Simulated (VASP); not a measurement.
# GaAs (Pm-3m) in VASP: notebook

Runs on GaAs. Level: PBE. Tasks: single point, relaxation of cell and atoms.

Everything below comes from runs of VASP 6.6.1. Logs are shortened: lines on timing, memory, paths and dates and some standing lists are left out, and cuts for length are marked.

### 1 The cell of the first run

Symmetry: Pm-3m, No. 221, cubic system. The conventional cell has a = 3.357 Å, b = 3.357 Å, c = 3.357 Å, α = 90.00°, β = 90.00°, γ = 90.00°. Within 3.8 Å of Ga (site symmetry m-3m) lie 8 As at 2.91 Å and 6 Ga at 3.36 Å. Within 3.8 Å of As (site symmetry m-3m) lie 8 Ga at 2.91 Å and 6 As at 3.36 Å.

### 2 Single point, PBE

File INCAR:

```
ALGO     = Normal         # electronic algorithm
EDIFF    = 1E-6           # SCF threshold, eV
ENCUT    = 500            # plane-wave cutoff, eV
GGA      = PE             # functional
GGA_COMPAT= False        
ISIF     = 2              # what is computed and relaxed
ISMEAR   = 1              # smearing method
LASPH    = True           # aspherical terms in the spheres
LCHARG   = False          # write CHGCAR
LREAL    = False          # projectors in reciprocal space
LWAVE    = False          # write WAVECAR
NBANDS   = 16             # bands
NELM     = 120            # most SCF steps
PREC     = Accurate       # precision mode
SIGMA    = 0.01           # smearing width, eV
```

File KPOINTS:

```
k-points
0
Gamma
  4 4 4
```

File POSCAR:

```
GaAs
1.0
    3.3572779998      0.0000000000      0.0000000000
    0.0000000000      3.3572779998      0.0000000000
    0.0000000000      0.0000000000      3.3572779998
Ga As
1 1
Direct
    0.0000000000      0.0000000000      0.0000000000
    0.5000000000      0.5000000000      0.5000000000
```

Potentials or basis: VASP PAW PBE potentials, release 64 (Ga_d, As).

Launch:

```
cat potpaw_PBE.64/Ga_d/POTCAR potpaw_PBE.64/As/POTCAR > POTCAR
mpirun -np 1 vasp_std > vasp.out
```

OUTCAR:

```text
EDIFF = 1E-6
   ENCUT = 500
   GGA = PE
   ISIF = 2
   ISMEAR = 1
   LASPH = True
   LREAL = False
   NELM = 120
   PREC = Accurate

 ion  position               nearest neighbor table
   1  0.000  0.000  0.000-   2 2.91   2 2.91   2 2.91   2 2.91   2 2.91   2 2.91   2 2.91   2 2.91

   2  0.500  0.500  0.500-   1 2.91   1 2.91   1 2.91   1 2.91   1 2.91   1 2.91   1 2.91   1 2.91

  LATTYP: Found a simple cubic cell.
 ALAT       =     3.3572779998

  Lattice vectors:

 A1 = (   3.3572779998,   0.0000000000,   0.0000000000)
 A2 = (   0.0000000000,   3.3572779998,   0.0000000000)
 A3 = (   0.0000000000,   0.0000000000,   3.3572779998)

Analysis of symmetry for initial positions (statically):
=====================================================================
 Subroutine PRICEL returns:
 Original cell was already a primitive cell.

 Routine SETGRP: Setting up the symmetry group for a
 simple cubic supercell.

 Subroutine GETGRP returns: Found 48 space group operations
 (whereof 48 operations were pure point group operations)
 out of a pool of 48 trial point group operations.

The static configuration has the point symmetry O_h .

Analysis of symmetry for dynamics (positions and initial velocities):
=====================================================================
 Subroutine PRICEL returns:
 Original cell was already a primitive cell.

 Routine SETGRP: Setting up the symmetry group for a
 simple cubic supercell.

 Subroutine GETGRP returns: Found 48 space group operations
 (whereof 48 operations were pure point group operations)
 out of a pool of 48 trial point group operations.

The dynamic configuration has the point symmetry O_h .

 Subroutine INISYM returns: Found 48 space group operations
 (whereof 48 operations are pure point group operations),
 and found     1 'primitive' translations

----------------------------------------------------------------------------------------

                                     Primitive cell

  volume of cell :      37.8409

  direct lattice vectors                    reciprocal lattice vectors
     3.357278000  0.000000000  0.000000000     0.297860350  0.000000000  0.000000000
     0.000000000  3.357278000  0.000000000     0.000000000  0.297860350  0.000000000
     0.000000000  0.000000000  3.357278000     0.000000000  0.000000000  0.297860350

  length of vectors
     3.357278000  3.357278000  3.357278000     0.297860350  0.297860350  0.297860350

[... 64 lines left out ...]
   NELM   =    120;   NELMIN=  2; NELMDL= -5     # of ELM steps
   EDIFF  = 0.1E-05   stopping-criterion for ELM
   LREAL  =      F    real-space projection
   EDIFFG = 0.1E-04   stopping-criterion for IOM
   NSW    =      0    number of steps for IOM
   IBRION =     -1    ionic relax: 0-MD 1-quasi-New 2-CG
   NFREE  =      0    steps in history (QN), initial steepest desc. (CG)
   ISIF   =      2    stress and relaxation
   ISYM   =      2    0-nonsym 1-usesym 2-fastsym
   POTIM  = 0.5000    time-step for ionic-motion
   TEBEG  =    0.0;   TEEND  =   0.0 temperature during run
   PSTRESS=    0.0 pullay stress
   NELECT =      18.0000    total number of electrons
   NUPDOWN=      -1.0000    fix difference up-down
   EMIN   =  10.00;   EMAX   =-10.00  energy-range for DOS
   EFERMI =   0.00;   METHOD = LEGACY
   ISMEAR =     1;   SIGMA  =   0.01  broadening in eV -4-tet -1-fermi 0-gaus
   EFERMI_NEDOS =   21; number of points for ismear=-14 and -15
   IALGO  =     38    algorithm
   IMIX   =      4    mixing-type and parameters
     AMIX     =   0.40;   BMIX     =  1.00
     AMIX_MAG =   1.60;   BMIX_MAG =  1.00
  volume/ion in A,a.u.               =      18.92       127.68
  Fermi-wavevector in a.u.,A,eV,Ry     =   1.277944  2.414963 22.220217  1.633140
  Thomas-Fermi vector in A             =   2.410514
   LORBIT       =      0    0 simple, 1 ext, 2 COOP (PROOUT), +10 PAW based schemes
   GGA     = PE    functional components
   LHFCALC =     F    Hartree Fock is set to
   AEXX    =    0.0000 exact exchange contribution
   IVDW    =     0    specifies the selected vdW correction
   LEPSILON=     F    determine dielectric tensor
   LRPA    =     F    only Hartree local field effects (RPA)
 non-spin polarized calculation
 Methfessel and Paxton  Order N= 1 SIGMA  =   0.01
  energy-cutoff  :      500.00
  volume of cell :       37.84
 maximum number of plane-waves:       972
   NGX = 13   NGY = 13   NGZ = 13

 number of electron      17.9999961 magnetization

 Free energy of the ion-electron system (eV)
  ---------------------------------------------------
  ext. energy  EPLUGINS =         0.00000000
  ---------------------------------------------------
  free energy    TOTEN  =        -7.30278122 eV

  energy without entropy =       -7.30226772  energy(sigma->0) =       -7.30261005

 E-fermi :   5.9608     XC(G=0): -10.8964

 val. band max:        5.9598135199   @ k =   0.2500   0.0000   0.0000
 cond. band min:       6.4995015702   @ k =   0.2500   0.0000   0.0000
 fundamental gap:      0.5396880503
 Fermi energy:         5.9608035859

 k-point     1 :       0.0000    0.0000    0.0000
  band No.  band energies     occupation
      1      -8.8610      2.00000
      2      -8.8610      2.00000
      3      -8.7632      2.00000
      4      -8.7632      2.00000
      5      -8.7632      2.00000
      6      -7.6050      2.00000
[... 167 lines left out ...]
      3      -8.8617      2.00000
      4      -8.7124      2.00000
      5      -8.7124      2.00000
      6      -3.0068      2.00000
[... 8 lines left out ...]
     15      25.5489      0.00000
     16      25.5489      0.00000

------------------------ aborting loop because EDIFF is reached ----------------------------------------

  FORCE on cell =-STRESS in cart. coord.  units (eV):
  Direction    XX          YY          ZZ          XY          YZ          ZX
  --------------------------------------------------------------------------------------
  -------------------------------------------------------------------------------------
  Total        0.0758209      0.0758209      0.0758209     -0.0000000     -0.0000000      0.0000000
  in kB        3.2102411      3.2102411      3.2102411     -0.0000000     -0.0000000      0.0000000
  external PRESSURE =       3.2102411 kB  Pullay stress =       0.0000000 kB

 VOLUME and BASIS-vectors are now :
 -----------------------------------------------------------------------------
  energy-cutoff  :      500.00
  volume of cell :       37.84
      direct lattice vectors                 reciprocal lattice vectors
     3.357278000  0.000000000  0.000000000     0.297860350  0.000000000  0.000000000
     0.000000000  3.357278000  0.000000000     0.000000000  0.297860350  0.000000000
     0.000000000  0.000000000  3.357278000     0.000000000  0.000000000  0.297860350

 POSITION                                       TOTAL-FORCE (eV/Angst)
 -----------------------------------------------------------------------------------
      0.00000      0.00000      0.00000         0.000000      0.000000      0.000000
      1.67864      1.67864      1.67864         0.000000      0.000000      0.000000
 -----------------------------------------------------------------------------------
    total drift:                                0.000000      0.000000      0.000000

  FREE ENERGIE OF THE ION-ELECTRON SYSTEM (eV)
  ---------------------------------------------------
  free  energy   TOTEN  =        -7.3027812192 eV

  energy  without entropy=       -7.3022677191  energy(sigma->0) =       -7.30261005
```

OSZICAR:

```text
N       E                     dE             d eps       ncg     rms          rms(c)
DAV:   1     0.748197447918E+02    0.74820E+02   -0.88000E+03   336   0.162E+03
DAV:   2    -0.232130510790E+01   -0.77141E+02   -0.73834E+02   360   0.296E+02
DAV:   3    -0.727945487656E+01   -0.49581E+01   -0.49415E+01   392   0.584E+01
DAV:   4    -0.733871663172E+01   -0.59262E-01   -0.59253E-01   400   0.684E+00
DAV:   5    -0.733947355790E+01   -0.75693E-03   -0.75685E-03   392   0.734E-01    0.176E+00
DAV:   6    -0.731061653814E+01    0.28857E-01   -0.38391E-02   416   0.370E+00    0.100E+00
DAV:   7    -0.730322429723E+01    0.73922E-02   -0.12205E-02   448   0.124E+00    0.209E-01
DAV:   8    -0.730276637181E+01    0.45793E-03   -0.15964E-03   416   0.560E-01    0.416E-02
DAV:   9    -0.730278144726E+01   -0.15075E-04   -0.94048E-05   408   0.863E-02    0.208E-02
DAV:  10    -0.730278121921E+01    0.22805E-06   -0.29107E-06   376   0.188E-02
   1 F= -.73027812E+01 E0= -.73026101E+01  d E =-.513500E-03
```

Wall time 3.3 s (1 thread of AMD EPYC 9R45 (Zen 5), shared host); peak memory 0.1 GiB.

What came out:

```
Free energy            : -7.3028 eV
Pressure               : 0.3 GPa
Band gap on the k mesh : zero (band 9 reaches 7.20 eV, above the bottom of band 10 at 3.65 eV)
```

Levels at points of the mesh, in eV from the Fermi level:
| k point | band 7 | band 8 | band 9 | band 10 | band 11 | band 12 |
| --- | --- | --- | --- | --- | --- | --- |
| (0.00, 0.00, 0.00) | -2.28 | -0.74 | -0.74 | -0.74 | 4.71 | 4.71 |
| (0.50, 0.00, 0.00) | -8.33 | 1.24 | 1.24 | 2.61 | 3.14 | 4.68 |
| (0.50, 0.50, 0.00) | -5.27 | -5.27 | -4.77 | 2.13 | 6.96 | 6.98 |
| (0.50, 0.50, 0.50) | -2.71 | -2.71 | -2.71 | -2.31 | -0.51 | -0.51 |

Caveat: the k points lie up to 0.47 Å⁻¹ apart.

(Part 1 of 2 ends here.)

The «fundamental gap» in VASP's log is the distance between the sampled levels on either side of the Fermi energy, which even a metal has on a finite mesh.
